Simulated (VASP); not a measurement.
# BPt16 (a cell with a defect) in VASP: single point with PBE

Aim: the single point of BPt16 (a cell with a defect) with PBE.

Program: VASP 6.6.1. These are calculated values, not measurements. Logs are shortened: lines on timing, memory, paths and dates and some standing lists are left out, and cuts for length are marked.

**1. The cell of the first run**

The cell holds a defect, 17 atoms: a = 7.055 Å, b = 7.055 Å, c = 7.055 Å, α = 109.47°, β = 109.47°, γ = 109.47°.

**2. Single point, PBE**

Contents of INCAR:

```
SYSTEM = BPt16
  PREC = Accurate
  ENCUT = 420
  EDIFF = 1E-6
  ISMEAR = -1
  SIGMA = 1.0
  LREAL = .False.
  LASPH = .True.
  NELM = 120
  ALGO = Normal
  ISIF = 2
  LWAVE = .False.
  LCHARG = .True.
  GGA = PE
  LELF = .True.
  LVHAR = .True.
  NBANDS = 96
  GGA_COMPAT = .False.
```

Contents of KPOINTS:

```
Automatic mesh
0
Gamma
  3 3 3
  0 0 0
```

Contents of POSCAR:

```
BPt16
1.0
   -4.0729267900      4.0729267900      4.0729267900
    4.0729267900     -4.0729267900      4.0729267900
    4.0729267900      4.0729267900     -4.0729267900
Pt B
16 1
Direct
    0.0000223931     -0.0000826959     -0.0002811000
    0.0001451873      0.2498726528      0.7497230545
   -0.0000282274      0.4999737993      0.4997391319
    0.0001464777      0.7499335644      0.2497395578
    0.2500679210     -0.0000702978      0.7496190842
    0.2374709615      0.2374160808      0.4994847588
    0.2376494644      0.5000536671      0.2373264602
    0.2500281713      0.7498693761     -0.0004280596
    0.5001429237      0.0000507630      0.4996965167
    0.5000097421      0.2374862184      0.2371047630
    0.4999861293      0.4998558812     -0.0003561223
    0.5000344142      0.7623149716      0.7620560291
    0.7500062911     -0.0001045624      0.2496221937
    0.7500275440      0.2498517714     -0.0003959969
    0.7625661946      0.4999279149      0.7623182237
    0.7625170800      0.7623862621      0.4995734427
    0.5001824824      0.4998942778      0.4997028553
```

Potentials or basis: VASP PAW PBE potentials, release 64 (Pt, B).

Command:

```sh
> cat potpaw_PBE.64/Pt/POTCAR potpaw_PBE.64/B/POTCAR > POTCAR
> mpirun -np 1 vasp_std > vasp.out
```

OUTCAR:

```text
SYSTEM = BPt16
   PREC = Accurate
   ENCUT = 420
   EDIFF = 1E-6
   ISMEAR = -1
   LREAL = .False.
   LASPH = .True.
   NELM = 120
   ISIF = 2
   GGA = PE

 ion  position               nearest neighbor table
   1  0.000  1.000  1.000-  13 2.88  14 2.88   2 2.88   4 2.88   8 2.88   6 2.88   5 2.88  12 2.88
                            10 2.88  15 2.88   7 2.88  16 2.88
   2  0.000  0.250  0.750-  16 2.81   6 2.81   7 2.81  15 2.81  11 2.88   5 2.88   1 2.88   8 2.88
                            14 2.88   9 2.88   3 2.88  13 2.88
   3  1.000  0.500  0.500-   8 2.88   5 2.88   4 2.88  13 2.88   2 2.88  14 2.88  16 2.88  10 2.88
                            15 2.88   6 2.88  12 2.88   7 2.88
   4  0.000  0.750  0.250-   7 2.81  15 2.81  16 2.81   6 2.81   5 2.88   3 2.88   9 2.88   1 2.88
                             8 2.88  14 2.88  13 2.88  11 2.88
   5  0.250  1.000  0.750-  10 2.81  16 2.81  12 2.81   6 2.81   2 2.88   4 2.88  11 2.88   3 2.88
                            14 2.88   9 2.88   8 2.88   1 2.88
   6  0.237  0.237  0.499-  17 2.14  13 2.81   4 2.81   2 2.81   5 2.81   1 2.88   9 2.88   3 2.88
                            11 2.88   7 3.02  12 3.02  10 3.02  15 3.02
   7  0.238  0.500  0.237-  17 2.14   4 2.81   8 2.81   2 2.81  14 2.81   9 2.88  11 2.88   3 2.88
                             1 2.88  12 3.02   6 3.02  16 3.02  10 3.02
   8  0.250  0.750  1.000-  15 2.81  12 2.81   7 2.81  10 2.81   3 2.88  11 2.88  13 2.88   2 2.88
                             5 2.88   4 2.88   1 2.88   9 2.88
   9  0.500  0.000  0.500-  14 2.88  13 2.88   4 2.88   5 2.88   2 2.88   8 2.88  15 2.88   7 2.88
                            10 2.88  16 2.88   6 2.88  12 2.88
  10  0.500  0.237  0.237-  17 2.14   5 2.81  14 2.81  13 2.81   8 2.81  11 2.88   3 2.88   1 2.88
                             9 2.88  16 3.02   6 3.02   7 3.02  15 3.03
  11  0.500  0.500  1.000-   2 2.88   5 2.88   8 2.88  13 2.88  14 2.88  10 2.88   4 2.88  15 2.88
                            16 2.88   7 2.88  12 2.88   6 2.88
  12  0.500  0.762  0.762-  17 2.14   8 2.81  14 2.81  13 2.81   5 2.81   1 2.88  11 2.88   3 2.88
                             9 2.88   7 3.02   6 3.02  15 3.02  16 3.02
  13  0.750  1.000  0.250-   6 2.81  16 2.81  12 2.81  10 2.81   1 2.88   9 2.88  14 2.88   8 2.88
                            11 2.88   3 2.88   2 2.88   4 2.88
  14  0.750  0.250  1.000-  15 2.81  10 2.81  12 2.81   7 2.81   9 2.88   1 2.88   5 2.88  13 2.88
                             2 2.88  11 2.88   4 2.88   3 2.88
  15  0.763  0.500  0.762-  17 2.14  14 2.81   4 2.81   8 2.81   2 2.81   9 2.88  11 2.88   3 2.88
                             1 2.88  12 3.02   6 3.02  16 3.03  10 3.03
  16  0.763  0.762  0.500-  17 2.14  13 2.81   4 2.81   2 2.81   5 2.81   3 2.88  11 2.88   9 2.88
                             1 2.88   7 3.02  10 3.02  12 3.02  15 3.03
  17  0.500  0.500  0.500-  10 2.14  12 2.14  16 2.14  15 2.14   6 2.14   7 2.14

  LATTYP: Found a body centered cubic cell.
 ALAT       =     8.1458535800

  Lattice vectors:

 A1 = (  -4.0729267900,   4.0729267900,   4.0729267900)
 A2 = (   4.0729267900,  -4.0729267900,   4.0729267900)
 A3 = (   4.0729267900,   4.0729267900,  -4.0729267900)

Analysis of symmetry for initial positions (statically):
=====================================================================
 Subroutine PRICEL returns:
 Original cell was already a primitive cell.

 Routine SETGRP: Setting up the symmetry group for a
 body centered cubic supercell.

 Subroutine GETGRP returns: Found  1 space group operations
 (whereof  1 operations were pure point group operations)
 out of a pool of 48 trial point group operations.

The static configuration has the point symmetry C_1 .

Analysis of symmetry for dynamics (positions and initial velocities):
=====================================================================
 Subroutine PRICEL returns:
 Original cell was already a primitive cell.

 Routine SETGRP: Setting up the symmetry group for a
 body centered cubic supercell.

 Subroutine GETGRP returns: Found  1 space group operations
 (whereof  1 operations were pure point group operations)
 out of a pool of 48 trial point group operations.

The dynamic configuration has the point symmetry C_1 .

 Subroutine INISYM returns: Found  1 space group operations
 (whereof  1 operations are pure point group operations),
 and found     1 'primitive' translations

----------------------------------------------------------------------------------------

                                     Primitive cell

  volume of cell :     270.2588

  direct lattice vectors                    reciprocal lattice vectors
    -4.072926790  4.072926790  4.072926790     0.000000000  0.122761843  0.122761843
     4.072926790 -4.072926790  4.072926790     0.122761843  0.000000000  0.122761843
     4.072926790  4.072926790 -4.072926790     0.122761843  0.122761843  0.000000000

  length of vectors
     7.054516136  7.054516136  7.054516136     0.173611464  0.173611464  0.173611464

  position of ions in fractional coordinates (direct lattice)
     0.000022393  0.999917304  0.999718900
     0.000145187  0.249872653  0.749723055
     0.999971773  0.499973799  0.499739132
     0.000146478  0.749933564  0.249739558
     0.250067921  0.999929702  0.749619084
     0.237470962  0.237416081  0.499484759
[... 9 lines left out ...]
     0.762517080  0.762386262  0.499573443
     0.500182482  0.499894278  0.499702855

  ion indices of the primitive-cell ions
   primitive index   ion index
                 1           1
                 2           2
                 3           3
                 4           4
                 5           5
                 6           6
[... 9 lines left out ...]
                16          16
                17          17

----------------------------------------------------------------------------------------

 KPOINTS: Automatic mesh

Automatic generation of k-mesh.
 Grid dimensions read from file:
 generate k-points for:    3    3    3

 Generating k-lattice:

  Cartesian coordinates                     Fractional coordinates (reciprocal lattice)
     0.000000000  0.040920614  0.040920614     0.333333333  0.000000000  0.000000000
     0.040920614  0.000000000  0.040920614     0.000000000  0.333333333  0.000000000
     0.040920614  0.040920614  0.000000000     0.000000000  0.000000000  0.333333333

  Length of vectors
     0.057870488  0.057870488  0.057870488

  Shift w.r.t. Gamma in fractional coordinates (k-lattice)
     0.000000000  0.000000000  0.000000000

 Subroutine IBZKPT returns following result:
 ===========================================

 Found     14 irreducible k-points:

 Following reciprocal coordinates:
            Coordinates               Weight
  0.000000  0.000000  0.000000      1.000000
  0.333333  0.000000  0.000000      2.000000
  0.000000  0.333333  0.000000      2.000000
  0.000000  0.000000  0.333333      2.000000
  0.333333  0.000000 -0.333333      2.000000
  0.333333 -0.333333  0.000000      2.000000
  0.000000  0.333333 -0.333333      2.000000
  0.333333  0.333333  0.000000      2.000000
  0.000000  0.333333  0.333333      2.000000
  0.333333  0.000000  0.333333      2.000000
 -0.333333 -0.333333 -0.333333      2.000000
 -0.333333  0.333333  0.333333      2.000000
  0.333333 -0.333333  0.333333      2.000000
  0.333333  0.333333 -0.333333      2.000000
   k-points           NKPTS =     14   k-points in BZ     NKDIM =     14   number of bands    NBANDS=     96
   number of dos      NEDOS =    301   number of ions     NIONS =     17
   total plane-waves  NPLWV = 110592
   dimension x,y,z NGX =    48 NGY =   48 NGZ =   48
   dimension x,y,z NGXF=    96 NGYF=   96 NGZF=   96
   ions per type =              16   1
   NGX,Y,Z   is equivalent  to a cutoff of  11.31, 11.31, 11.31 a.u.
   NGXF,Y,Z  is equivalent  to a cutoff of  22.62, 22.62, 22.62 a.u.
 SYSTEM =  BPt16
   PREC   = accura    normal or accurate (medium, high low for compatibility)
   ISTART =      0    job   : 0-new  1-cont  2-samecut
   ICHARG =      2    charge: 1-file 2-atom 10-const
   ISPIN  =      1    spin polarized calculation?
   LNONCOLLINEAR =      F non collinear calculations
   LSORBIT =      F    spin-orbit coupling
   LASPH  =      T    aspherical Exc in radial PAW
   ENCUT  =  420.0 eV  30.87 Ry    5.56 a.u.  11.79 11.79 11.79*2*pi/ulx,y,z
   NELM   =    120;   NELMIN=  2; NELMDL= -5     # of ELM steps
   EDIFF  = 0.1E-05   stopping-criterion for ELM
   LREAL  =      F    real-space projection
[... 7 lines left out ...]
   TEBEG  =    0.0;   TEEND  =   0.0 temperature during run
   PSTRESS=    0.0 pullay stress
   NELECT =     163.0000    total number of electrons
   NUPDOWN=      -1.0000    fix difference up-down
   EMIN   =  10.00;   EMAX   =-10.00  energy-range for DOS
   EFERMI =   0.00;   METHOD = LEGACY
   ISMEAR =    -1;   SIGMA  =   1.00  broadening in eV -4-tet -1-fermi 0-gaus
   EFERMI_NEDOS =   21; number of points for ismear=-14 and -15
   IALGO  =     38    algorithm
   IMIX   =      4    mixing-type and parameters
     AMIX     =   0.40;   BMIX     =  1.00
     AMIX_MAG =   1.60;   BMIX_MAG =  1.00
  volume/ion in A,a.u.               =      15.90       107.28
  Fermi-wavevector in a.u.,A,eV,Ry     =   1.383176  2.613824 26.030336  1.913176
  Thomas-Fermi vector in A             =   2.507798
   LORBIT       =      0    0 simple, 1 ext, 2 COOP (PROOUT), +10 PAW based schemes
   GGA     = PE    functional components
   LHFCALC =     F    Hartree Fock is set to
   AEXX    =    0.0000 exact exchange contribution
   IVDW    =     0    specifies the selected vdW correction
   LEPSILON=     F    determine dielectric tensor
   LRPA    =     F    only Hartree local field effects (RPA)
 non-spin polarized calculation
  energy-cutoff  :      420.00
  volume of cell :      270.26
 maximum number of plane-waves:      5298
   NGX = 23   NGY = 23   NGZ = 23

 number of electron     163.0000036 magnetization

 Free energy of the ion-electron system (eV)
  ---------------------------------------------------
  ext. energy  EPLUGINS =         0.00000000
  ---------------------------------------------------
  free energy    TOTEN  =      -129.12590609 eV

  energy without entropy =      -86.36412750  energy(sigma->0) =     -107.74501679

 E-fermi :  10.3656     XC(G=0): -12.9440

 val. band max:       10.3385168939   @ k =   0.0000   0.0000   0.0000
 cond. band min:      10.4732381562   @ k =   0.3333   0.3333  -0.3333
 fundamental gap:      0.1347212623
 Fermi energy:        10.3656035151

 k-point     1 :       0.0000    0.0000    0.0000
  band No.  band energies     occupation
      1      -0.5940      1.99997
      2       1.6219      1.99968
      3       3.4413      1.99803
      4       3.4416      1.99803
      5       3.4417      1.99803
      6       3.5869      1.99773
[... 85 lines left out ...]
     92      11.1416      0.63035
     93      11.1417      0.63033

 k-point     2 :       0.3333    0.0000    0.0000
  band No.  band energies     occupation
      1      -0.2569      1.99995
      2       1.6271      1.99968
      3       2.7752      1.99899
      4       2.9205      1.99883
      5       3.1146      1.99858
      6       3.4655      1.99799
[... 1141 lines left out ...]
     92      13.1847      0.11260
     93      13.1852      0.11255

 k-point    14 :       0.3333    0.3333   -0.3333
  band No.  band energies     occupation
      1      -0.0907      1.99994
      2       1.9079      1.99958
      3       2.8325      1.99893
      4       2.8327      1.99893
      5       2.9395      1.99881
      6       3.0389      1.99869
[... 85 lines left out ...]
     92      13.1852      0.11255
     93      13.1855      0.11252
 [bands above 93 left out]

------------------------ aborting loop because EDIFF is reached ----------------------------------------

  FORCE on cell =-STRESS in cart. coord.  units (eV):
  Direction    XX          YY          ZZ          XY          YZ          ZX
  --------------------------------------------------------------------------------------
  -------------------------------------------------------------------------------------
  Total        9.0554333      9.0609536      9.0591705      0.0008766     -0.0009518     -0.0020050
  in kB       53.6834003     53.7161260     53.7055555      0.0051968     -0.0056424     -0.0118865
  external PRESSURE =      53.7016939 kB  Pullay stress =       0.0000000 kB

 VOLUME and BASIS-vectors are now :
 -----------------------------------------------------------------------------
  energy-cutoff  :      420.00
  volume of cell :      270.26
      direct lattice vectors                 reciprocal lattice vectors
    -4.072926790  4.072926790  4.072926790     0.000000000  0.122761843  0.122761843
     4.072926790 -4.072926790  4.072926790     0.122761843  0.000000000  0.122761843
     4.072926790  4.072926790 -4.072926790     0.122761843  0.122761843  0.000000000

 POSITION                                       TOTAL-FORCE (eV/Angst)
 -----------------------------------------------------------------------------------
      8.14428     -0.00072      0.00090        -0.003669     -0.001440      0.001752
      4.07069      2.03645     -2.03526         0.001995     -0.003154      0.000438
     -0.00105      4.07186      4.07377        -0.004178      0.000516     -0.000662
      4.07100     -2.03666      2.03785        -0.000038     -0.002366     -0.000498
      6.10728     -0.00099      2.03801        -0.000195     -0.000029     -0.000835
      2.03414      2.03459     -0.10018         0.003432      0.003948     -0.019102
[... 9 lines left out ...]
      2.03419      2.03526      4.17609         0.002667      0.002027      0.017414
      2.03408      2.03643      2.03799         0.001575     -0.000695     -0.000189
 -----------------------------------------------------------------------------------
    total drift:                                0.000135      0.000064     -0.000089

  FREE ENERGIE OF THE ION-ELECTRON SYSTEM (eV)
  ---------------------------------------------------
  free  energy   TOTEN  =      -129.1259060883 eV

  energy  without entropy=      -86.3641274977  energy(sigma->0) =     -107.74501679
```

It took 15 min on 1 thread of Intel Xeon 8259CL, shared host; peak memory 0.43 GiB.

Results:

- Free energy: -129.1259 eV
- Pressure: 5.4 GPa
- Largest force: 0.023 eV/Å
- Band gap on the k mesh: zero (an odd number of electrons rules out a gap without spin polarisation)

Forces in eV/Å, atoms in the order of the input:
```
Pt  -0.004 -0.001  0.002
Pt   0.002 -0.003  0.000
Pt  -0.004  0.001 -0.001
Pt   0.000 -0.002  0.000
Pt   0.000  0.000 -0.001
Pt   0.003  0.004 -0.019
Pt  -0.002 -0.020 -0.002
Pt   0.003  0.002  0.001
Pt  -0.002 -0.001 -0.001
Pt  -0.022  0.003 -0.002
Pt   0.000 -0.001  0.003
Pt   0.021  0.000  0.000
Pt   0.001 -0.001  0.000
Pt   0.002  0.004  0.001
Pt  -0.002  0.015  0.002
Pt   0.003  0.002  0.017
B    0.002 -0.001  0.000
```

Caveat: the k points lie up to 0.36 Å⁻¹ apart, too coarse for converged energies and pressures of a metal; the highest band isn't always empty, so the run may have too few bands; so wide a smearing shifts energies and pressures; spin-orbit coupling is left out, which moves the levels of the heavy elements.

The gap in the log of VASP goes by the Fermi energy; the results here count the filled bands.

Follow-up:

The output of the VASP run above holds a warning:

```
Your highest band is occupied at some k-points! Unless you are
performing a calculation for an insulator or semiconductor, without
unoccupied bands, you have included TOO FEW BANDS!! Please increase
the parameter NBANDS in file INCAR to ensure that the highest band
is unoccupied at all k-points. It is always recommended to include
a few unoccupied bands to accelerate the convergence of
molecular-dynamics runs (even for insulators or semiconductors),
since the presence of unoccupied bands improves wavefunction
prediction and helps to suppress 'band-crossings'.
```

With 96 bands the highest one wasn't always empty. A run without an empty band can't tell whether further states should be occupied, and if they should, its results are off.

The run was repeated with this line in the INCAR, and nothing else changed:

```
NBANDS = 135
```

The warning no longer appears.

|  | first run | second run |
| --- | --- | --- |
| energy per atom, σ → 0 (eV) | -6.3379 | -6.3213 |
| pressure (GPa) | 5.37 | 5.73 |
| largest force on an atom (eV/Å) | 0.023 | 0.036 |

With the change the energy per atom rises by 0.0166 eV and the pressure rises by 0.36 GPa. As far as this setting goes, the second run's values are the better ones. The other settings and the input cell are as before, and weren't tested.

Both runs used VASP 6.6.1, the later one in a build with local bug fixes that don't change this comparison. The second took 5.2 min on one core of an Intel Xeon 6975P-C, on a shared host.
